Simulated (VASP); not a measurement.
# MgBeS3 (P-3m1) in VASP: notebook, part 3 of 3

VASP 6.6.1. The steps go on from the part before.

### Step 6. Relaxation of cell and atoms, PBE

This run uses another cell than the first one, of 18.07 Å³/atom, 0.993 times its volume.

Contents of INCAR:

```
SYSTEM = MgBeS3
PREC = Accurate
ENCUT = 600
EDIFF = 1E-7
ISMEAR = 0
SIGMA = 0.2
LREAL = .False.
LASPH = .True.
NELM = 120
ALGO = Normal
ISIF = 3
LWAVE = .False.
LCHARG = .False.
GGA = PE
IBRION = 2
NSW = 36
EDIFFG = -0.08
GGA_COMPAT = .False.
NELMIN = 4
```

Contents of KPOINTS:

```
regular mesh
0
Gamma
  5 5 1
  0 0 0
```

Contents of POSCAR:

```
MgBeS3
1.0
    3.6000000000      0.0000000000      0.0000000000
   -1.8000000000      3.1176914500      0.0000000000
    0.0000000000      0.0000000000     16.1000000000
Mg Be S
2 2 6
Direct
    0.3333333300      0.6666666700      0.8340000000
    0.6666666700      0.3333333300      0.1660000000
    0.3333333300      0.6666666700      0.3960000000
    0.6666666700      0.3333333300      0.6040000000
    0.0000000000      0.0000000000      0.0660000000
    0.0000000000      0.0000000000      0.9340000000
    0.3333333300      0.6666666700      0.2640000000
    0.6666666700      0.3333333300      0.7360000000
    0.0000000000      0.0000000000      0.4340000000
    0.0000000000      0.0000000000      0.5660000000
```

Potentials or basis: VASP PAW PBE potentials, release 64 (Mg_sv, Be, S).

The run is started by

```console
cat potpaw_PBE.64/Mg_sv/POTCAR potpaw_PBE.64/Be/POTCAR potpaw_PBE.64/S/POTCAR > POTCAR
mpirun -np 1 vasp_std > vasp.out
```

OUTCAR:

```text
SYSTEM = MgBeS3
   PREC = Accurate
   ENCUT = 600
   EDIFF = 1E-7
   ISMEAR = 0
   LREAL = .False.
   LASPH = .True.
   NELM = 120
   ISIF = 3
   GGA = PE
   IBRION = 2
   NSW = 36
   EDIFFG = -0.08
   NELMIN = 4

 ion  position               nearest neighbor table
   1  0.333  0.667  0.834-
   2  0.667  0.333  0.166-
   3  0.333  0.667  0.396-   7 2.13   9 2.17   9 2.17   9 2.17
   4  0.667  0.333  0.604-   8 2.13  10 2.17  10 2.17  10 2.17
   5  0.000  0.000  0.066-   6 2.13
   6  0.000  0.000  0.934-   5 2.13
   7  0.333  0.667  0.264-   3 2.13
   8  0.667  0.333  0.736-   4 2.13
   9  0.000  0.000  0.434-  10 2.13   3 2.17   3 2.17   3 2.17
  10  0.000  0.000  0.566-   9 2.13   4 2.17   4 2.17   4 2.17

  LATTYP: Found a hexagonal cell.
 ALAT       =     3.6000000000
 C/A-ratio  =     4.4722222222

  Lattice vectors:

 A1 = (   3.6000000000,   0.0000000000,   0.0000000000)
 A2 = (  -1.8000000000,   3.1176914500,   0.0000000000)
 A3 = (   0.0000000000,   0.0000000000,  16.1000000000)

Analysis of symmetry for initial positions (statically):
=====================================================================
 Subroutine PRICEL returns:
 Original cell was already a primitive cell.

 Routine SETGRP: Setting up the symmetry group for a
 hexagonal supercell.

 Subroutine GETGRP returns: Found 12 space group operations
 (whereof 12 operations were pure point group operations)
 out of a pool of 24 trial point group operations.

The static configuration has the point symmetry D_3d.
[... 283 lines left out ...]
  FREE ENERGIE OF THE ION-ELECTRON SYSTEM (eV)
  ---------------------------------------------------
  free  energy   TOTEN  =       -42.6396362466 eV

  energy  without entropy=      -42.6021871705  energy(sigma->0) =      -42.62091171

 E-fermi :   4.6337     XC(G=0):  -9.3662

 val. band max:        4.6038424267   @ k =   0.0000   0.0000   0.0000
 cond. band min:       4.7434351651   @ k =   0.0000   0.0000   0.0000
 fundamental gap:      0.1395927384
 Fermi energy:         4.6336627556

 k-point     1 :       0.0000    0.0000    0.0000
  band No.  band energies     occupation
      1     -70.6969      2.00000
      2     -70.6968      2.00000
      3     -37.4714      2.00000
      4     -37.4714      2.00000
      5     -37.4714      2.00000
      6     -37.4714      2.00000
[... 184 lines left out ...]
     35       8.5820      0.00000
     36       9.1012      0.00000

[... ionic steps 4 to 12 ...]

--------------------------------------- Ionic step       13  -------------------------------------------

 number of electron      60.0000021 magnetization

------------------------ aborting loop because EDIFF is reached ----------------------------------------
[... 83 lines left out ...]
--------------------------------------- Ionic step       15  -------------------------------------------

 number of electron      60.0000018 magnetization

 Free energy of the ion-electron system (eV)
  ---------------------------------------------------
  ext. energy  EPLUGINS =         0.00000000
  ---------------------------------------------------
  free energy    TOTEN  =       -43.14240230 eV

  energy without entropy =      -43.10721046  energy(sigma->0) =      -43.12480638

 E-fermi :   4.4672     XC(G=0):  -9.3148

 val. band max:        4.3748760274   @ k =   0.0000   0.0000   0.0000
 cond. band min:       4.6211130155   @ k =   0.0000   0.0000   0.0000
 fundamental gap:      0.2462369881
 Fermi energy:         4.4671641214

 k-point     1 :       0.0000    0.0000    0.0000
  band No.  band energies     occupation
      1     -70.6557      2.00000
      2     -70.6555      2.00000
      3     -37.4278      2.00000
      4     -37.4278      2.00000
      5     -37.4278      2.00000
      6     -37.4278      2.00000
[... 221 lines left out ...]
  FREE ENERGIE OF THE ION-ELECTRON SYSTEM (eV)
  ---------------------------------------------------
  free  energy   TOTEN  =       -43.1424023037 eV

  energy  without entropy=      -43.1072104600  energy(sigma->0) =      -43.12480638

 reached required accuracy - stopping structural energy minimisation
```

CONTCAR:

```text
MgBeS3
   1.00000000000000
     3.7527066337278905   -0.0000000000000000   -0.0000000000000000
    -1.8763533168639452    3.2499392736729438   -0.0000000000000000
     0.0000000000000000   -0.0000000000000000   14.9546241659570516
  Mg              Be              S
     2     2     6
Direct
     0.3333333300000021    0.6666666699999979    0.8429044209879057
     0.6666666699999979    0.3333333300000021    0.1570955790120942
     0.3333333300000021    0.6666666699999979    0.3785706134616845
     0.6666666699999979    0.3333333300000021    0.6214293865383156
     1.0000000000000000    0.0000000000000000    0.0689469565926618
     0.0000000000000000    0.0000000000000000    0.9310530434073382
     0.3333333300000021    0.6666666699999979    0.2487622654803876
     0.6666666699999979    0.3333333300000021    0.7512377345196124
     0.0000000000000000    0.0000000000000000    0.4259098317924870
     0.0000000000000000    0.0000000000000000    0.5740901682075131

  0.00000000E+00  0.00000000E+00  0.00000000E+00
  0.00000000E+00  0.00000000E+00  0.00000000E+00
  0.00000000E+00  0.00000000E+00  0.00000000E+00
  0.00000000E+00  0.00000000E+00  0.00000000E+00
  0.00000000E+00  0.00000000E+00  0.00000000E+00
  0.00000000E+00  0.00000000E+00  0.00000000E+00
  0.00000000E+00  0.00000000E+00  0.00000000E+00
  0.00000000E+00  0.00000000E+00  0.00000000E+00
  0.00000000E+00  0.00000000E+00  0.00000000E+00
  0.00000000E+00  0.00000000E+00  0.00000000E+00
```

Run time: 11 min. Hardware: 1 thread of Intel Xeon Platinum 8488C (Sapphire Rapids), shared host; peak memory 0.38 GiB.

What came out:

```yaml
Free_energy: -43.1424 eV
Relaxed_volume: 18.24 Å³/atom
Relaxed_cell: a = 3.753 Å, b = 3.753 Å, c = 14.955 Å, α = 90.00°, β = 90.00°, γ = 120.00°
Space_group_after_relaxing_to_0.05_Å: P-3m1 (No. 164)
Energy_gained_by_relaxing: 123.9 meV/atom
Ionic_steps: 15
Pressure_after_relaxing: 0.0 GPa
Largest_force_after_relaxing: 0.063 eV/Å
Band_gap_on_the_k_mesh: 0.25 eV, direct
```

Forces on the atoms (eV/Å):
```
Mg   0.000  0.000 -0.051
Mg   0.000  0.000  0.051
Be   0.000  0.000 -0.001
Be   0.000  0.000  0.001
S    0.000  0.000  0.063
S    0.000  0.000 -0.063
S    0.000  0.000 -0.021
S    0.000  0.000  0.021
S    0.000  0.000 -0.041
S    0.000  0.000  0.041
```

Step by step:
| step | energy change (eV) | largest force (eV/Å) | pressure (GPa) | volume (Å³) |
| --- | --- | --- | --- | --- |
| 1 | 0.0000 | 1.7826 | -1.58 | 180.70 |
| 2 | -0.7306 | 1.9839 | 2.54 | 175.69 |
| 3 | -0.7361 | 1.7681 | 2.12 | 176.06 |
| 4 | -1.0159 | 0.9642 | 0.33 | 180.19 |
| 5 | -1.0196 | 0.9260 | 0.13 | 180.80 |
| 6 | -1.1121 | 0.4359 | -0.42 | 182.28 |
| 7 | -1.1219 | 0.6246 | -0.61 | 182.96 |
| 8 | -1.1701 | 0.4377 | 0.40 | 181.74 |
| 9 | -1.1707 | 0.5385 | 0.54 | 181.59 |
| 10 | -1.2105 | 0.2223 | 0.34 | 181.86 |
| 11 | -1.2315 | 0.1467 | 0.18 | 182.17 |
| 12 | -1.2327 | 0.2364 | 0.14 | 182.28 |
| 13 | -1.2379 | 0.1199 | -0.12 | 182.69 |
| 14 | -1.2380 | 0.0930 | -0.18 | 182.78 |
| 15 | -1.2389 | 0.0635 | 0.02 | 182.39 |

Final structure:
```cif
data_structure
_symmetry_space_group_name_H-M 'P 1'
_symmetry_Int_Tables_number 1
_cell_length_a 3.7527
_cell_length_b 3.7527
_cell_length_c 14.9546
_cell_angle_alpha 90.000
_cell_angle_beta 90.000
_cell_angle_gamma 120.000
_cell_volume 182.39
loop_
_atom_site_label
_atom_site_type_symbol
_atom_site_fract_x
_atom_site_fract_y
_atom_site_fract_z
_atom_site_occupancy
Mg1 Mg 0.33333 0.66667 0.84290 1
Mg2 Mg 0.66667 0.33333 0.15710 1
Be1 Be 0.33333 0.66667 0.37857 1
Be2 Be 0.66667 0.33333 0.62143 1
S1 S 0.00000 0.00000 0.06895 1
S2 S 0.00000 0.00000 0.93105 1
S3 S 0.33333 0.66667 0.24876 1
S4 S 0.66667 0.33333 0.75124 1
S5 S 0.00000 0.00000 0.42591 1
S6 S 0.00000 0.00000 0.57409 1
```

Caveat: the cutoff is under 1.25 times the usual one of these potentials, so pressure, stress and relaxed cells hold a basis-set (Pulay) error; the relaxation stopped at a loose force limit of 0.08 eV/Å, so its end isn't a converged minimum.

### Step 7. Single point, PBE

This run uses another cell than the first one, of 18.28 Å³/atom, 1.004 times its volume.

Contents of INCAR:

```
SYSTEM = MgBeS3
PREC     = Accurate       ! precision mode
ENCUT    = 520            ! plane-wave cutoff, eV
EDIFF    = 1E-6           ! SCF threshold, eV
ISMEAR   = 0              ! smearing method
SIGMA    = 0.01           ! smearing width, eV
LREAL    = .FALSE.        ! projectors in reciprocal space
LASPH    = .TRUE.         ! aspherical terms in the spheres
NELM     = 60             ! most SCF steps
ALGO     = Normal         ! electronic algorithm
ISIF     = 2              ! what is computed and relaxed
LWAVE    = .FALSE.        ! write WAVECAR
LCHARG   = .TRUE.         ! write CHGCAR
GGA      = PE             ! functional
LELF     = .TRUE.         ! ELF
LVHAR    = .TRUE.       
NBANDS   = 33             ! bands
```

Contents of KPOINTS:

```
Automatic mesh
0
G
  12 12 4
  0 0 0
```

Contents of POSCAR:

```
MgBeS3
1.0
    3.7607716987      0.0000000000      0.0000000000
   -1.8803858493      3.2569238289      0.0000000000
    0.0000000000      0.0000000000     14.9252470806
Mg Be S
2 2 6
Direct
    0.3333333333      0.6666666667      0.8436985655
    0.6666666667      0.3333333333      0.1563014345
    0.3333333333      0.6666666667      0.3784382917
    0.6666666667      0.3333333333      0.6215617083
    0.0000000000      0.0000000000      0.0697707022
    0.0000000000      0.0000000000      0.9302292978
    0.3333333333      0.6666666667      0.2488377897
    0.6666666667      0.3333333333      0.7511622103
    0.0000000000      0.0000000000      0.4259219893
    0.0000000000      0.0000000000      0.5740780107
```

Potentials or basis: VASP PAW PBE potentials, release 64 (Mg, Be, S).

The run is started by

```console
cat potpaw_PBE.64/Mg/POTCAR potpaw_PBE.64/Be/POTCAR potpaw_PBE.64/S/POTCAR > POTCAR
mpirun -np 1 vasp_std > vasp.out
```

Run time: 12 min. Hardware: 1 thread of Oxide Virtual Turin-like, shared host; peak memory 0.47 GiB.

The run converged. Its results:

- Free energy: -43.1442 eV
- Pressure: -0.2 GPa
- Largest force: 0.094 eV/Å
- Band gap on the k mesh: 0.15 eV, indirect (least direct gap 0.18 eV)

Forces in eV/Å, atoms in the order of the input:
```
Mg   0.000  0.000 -0.001
Mg   0.000  0.000  0.001
Be   0.000  0.000 -0.007
Be   0.000  0.000  0.007
S    0.000  0.000 -0.094
S    0.000  0.000  0.094
S    0.000  0.000 -0.013
S    0.000  0.000  0.013
S    0.000  0.000  0.068
S    0.000  0.000 -0.068
```

Stress tensor (GPa, compression positive):
```
-0.12  0.00  0.00
 0.00 -0.12  0.00
 0.00  0.00 -0.41
```

Levels at points of the mesh, in eV from the valence-band top:
```csv
k point,band 19,band 20,band 21,band 22,band 23,band 24,band 25,band 26
"(0.00, 0.00, 0.00)",-1.05,-1.05,0.00,0.00,0.18,0.28,2.22,3.05
"(0.50, 0.00, 0.00)",-1.97,-1.74,-1.55,-0.39,0.15,1.03,1.95,2.99
"(0.00, 0.00, 0.50)",-0.95,-0.95,-0.01,-0.01,0.28,0.39,2.20,2.85
"(0.50, 0.00, 0.50)",-2.17,-1.89,-1.37,-0.44,0.30,0.98,2.30,2.60
```

A k mesh can miss the band edges.

### Step 8. Overview

```csv
task,potentials or basis,cell,k mesh,cutoff (eV),smearing,second run,gap on the mesh (eV),pressure (GPa),relaxed volume (Å³/atom),largest force (eV/Å)
single point,"VASP PAW PBE potentials, release 64 (Mg, Be, S)","a = 3.738, b = 3.738, c = 15.043 Å, angles 90.0, 90.0, 120.0°, 10 atoms",5 × 5 × 1,520,gaussian 0.2 eV,-,0.10,-0.2,-,0.09
single point,"VASP PAW PBE potentials, release 64 (Mg, Be, S)","a = 3.761, b = 3.761, c = 14.925 Å, angles 90.0, 90.0, 120.0°, 10 atoms",6 × 6 × 2,520,gaussian 0.2 eV,-,0.27,-0.2,-,0.15
relaxation of cell and atoms,"VASP PAW PBE potentials, release 64 (Mg, Be, S)","relaxed from a = 3.600, b = 3.600, c = 16.100 Å, angles 90.0, 90.0, 120.0°, 10 atoms",5 × 5 × 1,600,gaussian 0.2 eV,-,0.25,0.0,18.23,0.05
single point,"VASP PAW PBE potentials, release 64 (Mg_sv, Be, S)","a = 3.738, b = 3.738, c = 15.043 Å, angles 90.0, 90.0, 120.0°, 10 atoms",5 × 5 × 1,600,gaussian 0.2 eV,valence_matched,0.10,-0.1,-,0.11
relaxation of cell and atoms,"VASP PAW PBE potentials, release 64 (Mg_sv, Be, S)","relaxed from a = 3.600, b = 3.600, c = 16.100 Å, angles 90.0, 90.0, 120.0°, 10 atoms",5 × 5 × 1,600,gaussian 0.2 eV,valence_matched,0.25,0.0,18.24,0.06
single point,"VASP PAW PBE potentials, release 64 (Mg, Be, S)","a = 3.761, b = 3.761, c = 14.925 Å, angles 90.0, 90.0, 120.0°, 10 atoms",12 × 12 × 4,520,gaussian 0.01 eV,-,0.15,-0.2,-,0.09
```

Alike in all rows: level PBE; no spin polarisation.

Caveats: the relaxation stopped at a loose force limit of 0.08 eV/Å, so its end isn't a converged minimum (some runs); the cutoff is under 1.25 times the usual one of these potentials, so pressure, stress and relaxed cells hold a basis-set (Pulay) error (some runs).

Total energies depend on the potentials used, so only differences within one code and one set of settings carry meaning.

Checking the settings:

A setting needs another look in some of the VASP runs behind these results. With these potentials the plane-wave cutoff is too low for an accurate stress. An incomplete basis shows most in the stress, where it acts as a false pressure (Pulay stress), and so also in a relaxed cell. The usual choice for stresses is about 1.3 times the largest ENMAX.

Each run in the table below was done again with the change shown and all else as before. No other runs are compared here.

| run | change | quantity | first run | second run |
| --- | --- | --- | --- | --- |
| MgBeS3, PBE, 5×5×1 mesh, Mg_sv, fixed geometry; its input isn't in this part, but step 8 uses its results | ENCUT 600 → 650 | pressure (GPa) | -0.11 | -0.17 |
| step 6: MgBeS3, PBE, 5×5×1 mesh, Mg_sv, relaxed cell | ENCUT 600 → 650 | gap on the k mesh (eV) | 0.25 | 0.25 |

The changes in the table are small in absolute terms, which could only be known by checking.

All runs used VASP 6.6.1, the later ones in a build with local bug fixes that don't change this comparison. The second runs took 63 s to 8.9 min each on one core of an Intel Xeon, on a shared host.
